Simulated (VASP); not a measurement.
# Mg (P6/mmm) in VASP: a series of runs

Mg is run at these levels: PBEsol; tasks: single point.

All numbers are computed with VASP 6.6.1; they aren't measurements. Logs are shortened: lines on timing, memory, paths and dates and some standing lists are left out, and cuts for length are marked.

## Step 1: The cell of the first run

It takes space group P6/mmm (No. 191, hexagonal). The conventional cell has a = 2.412 Å, b = 2.412 Å, c = 2.231 Å, α = 90.00°, β = 90.00°, γ = 120.00°. Within 2.9 Å of Mg (site symmetry 6/mmm) lie 8 Mg at 2.23 to 2.41 Å.

This isn't the form of Mg at room conditions, which is hcp.

## Step 2: Single point, PBEsol

INCAR reads:

```
PREC = Accurate ; ENCUT = 600
EDIFF = 1E-6 ; ISMEAR = -1
SIGMA = 0.1 ; LREAL = False
LASPH = True ; NELM = 120
ALGO = Normal ; ISIF = 2
LWAVE = False ; LCHARG = False
GGA = PS ; NBANDS = 11
GGA_COMPAT = False
```

KPOINTS reads:

```
Automatic mesh
0
Gamma
  18 18 17
```

POSCAR reads:

```
Mg
1.0
    2.4122840751      0.0000000000      0.0000000000
   -1.2061420376      2.0890992902      0.0000000000
    0.0000000000      0.0000000000      2.2307027727
Mg
1
Direct
    0.0000000000      0.0000000000      0.0000000000
```

Potentials or basis: VASP PAW PBE potentials, release 64 (Mg_sv).

Run with:

```bash
> cat potpaw_PBE.64/Mg_sv/POTCAR > POTCAR
> mpirun -np 1 vasp_std > vasp.out
```

OUTCAR:

```text
PREC = Accurate
   ENCUT = 600
   EDIFF = 1E-6
   ISMEAR = -1
   LREAL = False
   LASPH = True
   NELM = 120
   ISIF = 2
   GGA = PS

 ion  position               nearest neighbor table
   1  0.000  0.000  0.000-

  LATTYP: Found a hexagonal cell.
 ALAT       =     2.4122840751
 C/A-ratio  =     0.9247264017

  Lattice vectors:

 A1 = (   2.4122840751,   0.0000000000,   0.0000000000)
 A2 = (  -1.2061420376,   2.0890992902,   0.0000000000)
 A3 = (   0.0000000000,   0.0000000000,   2.2307027727)

Analysis of symmetry for initial positions (statically):
=====================================================================
 Subroutine PRICEL returns:
 Original cell was already a primitive cell.

 Routine SETGRP: Setting up the symmetry group for a
 hexagonal supercell.

 Subroutine GETGRP returns: Found 24 space group operations
 (whereof 24 operations were pure point group operations)
 out of a pool of 24 trial point group operations.

The static configuration has the point symmetry D_6h.

Analysis of symmetry for dynamics (positions and initial velocities):
=====================================================================
 Subroutine PRICEL returns:
 Original cell was already a primitive cell.

 Routine SETGRP: Setting up the symmetry group for a
 hexagonal supercell.

 Subroutine GETGRP returns: Found 24 space group operations
 (whereof 24 operations were pure point group operations)
 out of a pool of 24 trial point group operations.

The dynamic configuration has the point symmetry D_6h.

 Subroutine INISYM returns: Found 24 space group operations
 (whereof 24 operations are pure point group operations),
 and found     1 'primitive' translations

----------------------------------------------------------------------------------------

                                     Primitive cell

  volume of cell :      11.2416

  direct lattice vectors                    reciprocal lattice vectors
     2.412284075  0.000000000  0.000000000     0.414544875  0.239337595  0.000000000
    -1.206142038  2.089099290  0.000000000     0.000000000  0.478675190  0.000000000
     0.000000000  0.000000000  2.230702773     0.000000000  0.000000000  0.448289217

  length of vectors
     2.412284075  2.412284075  2.230702773     0.478675190  0.478675190  0.448289217

  position of ions in fractional coordinates (direct lattice)
[... 76 lines left out ...]
   NELM   =    120;   NELMIN=  2; NELMDL= -5     # of ELM steps
   EDIFF  = 0.1E-05   stopping-criterion for ELM
   LREAL  =      F    real-space projection
   EDIFFG = 0.1E-04   stopping-criterion for IOM
   NSW    =      0    number of steps for IOM
   IBRION =     -1    ionic relax: 0-MD 1-quasi-New 2-CG
   NFREE  =      0    steps in history (QN), initial steepest desc. (CG)
   ISIF   =      2    stress and relaxation
   ISYM   =      2    0-nonsym 1-usesym 2-fastsym
   POTIM  = 0.5000    time-step for ionic-motion
   TEBEG  =    0.0;   TEEND  =   0.0 temperature during run
   PSTRESS=    0.0 pullay stress
   NELECT =      10.0000    total number of electrons
   NUPDOWN=      -1.0000    fix difference up-down
   EMIN   =  10.00;   EMAX   =-10.00  energy-range for DOS
   EFERMI =   0.00;   METHOD = LEGACY
   ISMEAR =    -1;   SIGMA  =   0.10  broadening in eV -4-tet -1-fermi 0-gaus
   EFERMI_NEDOS =   21; number of points for ismear=-14 and -15
   IALGO  =     38    algorithm
   IMIX   =      4    mixing-type and parameters
     AMIX     =   0.40;   BMIX     =  1.00
     AMIX_MAG =   1.60;   BMIX_MAG =  1.00
  volume/ion in A,a.u.               =      11.24        75.86
  Fermi-wavevector in a.u.,A,eV,Ry     =   1.574460  2.975299 33.727831  2.478926
  Thomas-Fermi vector in A             =   2.675591
   LORBIT       =      0    0 simple, 1 ext, 2 COOP (PROOUT), +10 PAW based schemes
   GGA     = PS    functional components
   LHFCALC =     F    Hartree Fock is set to
   AEXX    =    0.0000 exact exchange contribution
   IVDW    =     0    specifies the selected vdW correction
   LEPSILON=     F    determine dielectric tensor
   LRPA    =     F    only Hartree local field effects (RPA)
 non-spin polarized calculation
  energy-cutoff  :      600.00
  volume of cell :       11.24
 maximum number of plane-waves:       393
 NGX is ok and might be reduce to    20
   NGX =  9   NGY =  9   NGZ =  9

 number of electron      10.0000000 magnetization

 number of electron       9.9999994 magnetization

 Free energy of the ion-electron system (eV)
  ---------------------------------------------------
  ext. energy  EPLUGINS =         0.00000000
  ---------------------------------------------------
  free energy    TOTEN  =         0.77851059 eV

  energy without entropy =        0.78994928  energy(sigma->0) =        0.78422993

 E-fermi :   7.2937     XC(G=0): -11.6142

 val. band max:        7.2722475599   @ k =   0.3333   0.1667   0.4118
 cond. band min:       7.3218781359   @ k =   0.3889   0.1667   0.3529
 fundamental gap:      0.0496305760
 Fermi energy:         7.2936903863

 k-point     1 :       0.0000    0.0000    0.0000
  band No.  band energies     occupation
      1     -68.5772      2.00000
      2     -35.2488      2.00000
      3     -35.2488      2.00000
      4     -35.2381      2.00000
      5      -3.2928      2.00000
      6      19.4525      0.00000
      7      24.2627      0.00000
      8      24.2627      0.00000
      9      25.4982      0.00000
     10      27.9673      0.00000
     11      30.4763      0.00000
[... 309 lines left out ...]
 k-point    24 :       0.3889    0.1111    0.0000
  band No.  band energies     occupation
      1     -68.4938      2.00000
      2     -35.6784      2.00000
      3     -35.3798      2.00000
      4     -35.1903      2.00000
      5       3.3331      2.00000
      6       7.0677      1.81096
      7      15.7196      0.00000
      8      24.3333      0.00000
      9      28.6317      0.00000
     10      32.3535      0.00000
     11      34.8049      0.00000

 [... further k-points ...]
[... 5 lines left out ...]
  --------------------------------------------------------------------------------------
  -------------------------------------------------------------------------------------
  Total        6.9996274      6.9996274      6.9771575     -0.0000000     -0.0000000      0.0000000
  in kB      997.5996017    997.5996017    994.3971554     -0.0000000     -0.0000000      0.0000000
  external PRESSURE =     996.5321196 kB  Pullay stress =       0.0000000 kB

 VOLUME and BASIS-vectors are now :
 -----------------------------------------------------------------------------
  energy-cutoff  :      600.00
  volume of cell :       11.24
      direct lattice vectors                 reciprocal lattice vectors
     2.412284075  0.000000000  0.000000000     0.414544875  0.239337595  0.000000000
    -1.206142038  2.089099290  0.000000000     0.000000000  0.478675190  0.000000000
     0.000000000  0.000000000  2.230702773     0.000000000  0.000000000  0.448289217

 POSITION                                       TOTAL-FORCE (eV/Angst)
 -----------------------------------------------------------------------------------
      0.00000      0.00000      0.00000         0.000000      0.000000      0.000000
 -----------------------------------------------------------------------------------
    total drift:                               -0.000000      0.000000     -0.000000

  FREE ENERGIE OF THE ION-ELECTRON SYSTEM (eV)
  ---------------------------------------------------
  free  energy   TOTEN  =         0.7785105879 eV

  energy  without entropy=        0.7899492786  energy(sigma->0) =        0.78422993
```

OSZICAR:

```text
N       E                     dE             d eps       ncg     rms          rms(c)
DAV:   1     0.768303541689E+02    0.76830E+02   -0.80562E+03  7334   0.126E+03
DAV:   2     0.222639209710E+01   -0.74604E+02   -0.73806E+02  7797   0.310E+02
DAV:   3     0.725398027667E+00   -0.15010E+01   -0.14894E+01  9335   0.456E+01
DAV:   4     0.706312062430E+00   -0.19086E-01   -0.19055E-01  8211   0.484E+00
DAV:   5     0.706052616744E+00   -0.25945E-03   -0.25942E-03  8793   0.458E-01    0.177E+00
DAV:   6     0.753586228200E+00    0.47534E-01   -0.14556E-02 11630   0.144E+00    0.886E-01
DAV:   7     0.778161512714E+00    0.24575E-01   -0.19108E-02 12016   0.127E+00    0.192E-01
DAV:   8     0.778504216822E+00    0.34270E-03   -0.12158E-03  8737   0.569E-01    0.330E-02
DAV:   9     0.778510082441E+00    0.58656E-05   -0.27227E-05 10349   0.829E-02    0.945E-03
DAV:  10     0.778510587946E+00    0.50551E-06   -0.42127E-06  8621   0.319E-02
   1 F= 0.77851059E+00 E0= 0.78422993E+00  d E =-.114387E-01
```

stdout:

```text
POSCAR found type information on POSCAR Mg
 POSCAR found :  1 types and       1 ions
 scaLAPACK will be used
 -----------------------------------------------------------------------------
|                                                                             |
|                                                                             |
|     You enforced a specific xc type in the INCAR file but a different [...] |
|     I HOPE YOU KNOW WHAT YOU ARE DOING!                                     |
|                                                                             |
 -----------------------------------------------------------------------------

 LDA part: xc-table for (Slater+PW92), standard interpolation
 POSCAR, INCAR and KPOINTS ok, starting setup
 FFT: planning ... GRIDC
 FFT: planning ... GRID_SOFT
 FFT: planning ... GRID
 WAVECAR not read
 entering main loop
```

Run time: 28 s. Hardware: 1 thread of AMD EPYC 7R13 (Zen 3), shared host; peak memory 0.12 GiB.

Results:

```
Free energy            : 0.7785 eV
Pressure               : 99.7 GPa
Band gap on the k mesh : zero (bands 5 and 6 overlap by 6.55 eV)
```

Stress tensor (GPa, compression positive):
```
99.76  0.00  0.00
 0.00 99.76  0.00
 0.00  0.00 99.44
```

Levels at points of the mesh, in eV from the Fermi level:
```csv
k point,band 2,band 3,band 4,band 5,band 6,band 7,band 8,band 9
"(0.00, 0.00, 0.00)",-42.54,-42.54,-42.53,-10.59,12.16,16.97,16.97,18.20
"(0.50, 0.00, 0.00)",-43.00,-42.64,-42.48,-3.26,-1.56,11.34,13.84,21.25
```

Caveat: the cutoff is under 1.25 times the usual one of these potentials, so pressure, stress and relaxed cells hold a basis-set (Pulay) error; the cell stands under pressure; the PAW data sets were made with another functional, which shifts forces and pressure a little.

## Step 3: Single point, PBEsol

INCAR, as its differences from that of step 2:

```diff
@@ -1,2 +1,2 @@
-PREC = Accurate ; ENCUT = 600
+PREC = Accurate ; ENCUT = 750
 EDIFF = 1E-6 ; ISMEAR = -1
```

KPOINTS is that of step 2.

POSCAR is that of step 2.

Potentials or basis: VASP PAW PBE potentials, release 64 (Mg_sv).

Run with:

```bash
> cat potpaw_PBE.64/Mg_sv/POTCAR > POTCAR
> mpirun -np 1 vasp_std > vasp.out
```

Run time: 34 s. Hardware: 1 thread of AMD EPYC 7R13 (Zen 3), shared host; peak memory 0.15 GiB.

It converged, with:

- Free energy: 0.7791 eV
- Pressure: 98.7 GPa
- Band gap on the k mesh: zero (bands 5 and 6 overlap by 6.58 eV)

Stress tensor (GPa, compression positive):
```
98.75  0.00  0.00
 0.00 98.75  0.00
 0.00  0.00 98.55
```

Levels at points of the mesh, in eV from the Fermi level:
```csv
k point,band 2,band 3,band 4,band 5,band 6,band 7,band 8,band 9
"(0.00, 0.00, 0.00)",-42.53,-42.53,-42.52,-10.60,12.17,16.98,16.98,18.21
"(0.50, 0.00, 0.00)",-42.99,-42.63,-42.47,-3.26,-1.58,11.34,13.85,21.25
```

Caveat: the cell stands under pressure; the PAW data sets were made with another functional, which shifts forces and pressure a little.

The «fundamental gap» in VASP's log is the distance between the sampled levels on either side of the Fermi energy, which even a metal has on a finite mesh.

Refining the calculation:

There is a fault in the input of one of the VASP runs behind these results (Mg, PBEsol, 18×18×17 mesh, Mg_sv). ENCUT = 600 eV leaves little margin over the default cutoff (ENMAX) of the Mg_sv potential. An incomplete basis shows most in the stress, where it acts as a false pressure (Pulay stress), and so also in a relaxed cell. The usual choice for stresses is about 1.3 times the largest ENMAX.

So the calculation was run again with this line in the INCAR, all else as before:

```
ENCUT = 650
```

|  | first run | second run |
| --- | --- | --- |
| pressure (GPa) | 99.65 | 98.79 |

With the change the pressure falls by 0.86 GPa. As far as this setting goes, the second run's values are the better ones. The other settings and the input cell are as before, and weren't tested.

Both runs used VASP 6.6.1, the later one in a build with local bug fixes that don't change this comparison. The second took 12 s on one core of an Intel Xeon 6975P-C, on a shared host.
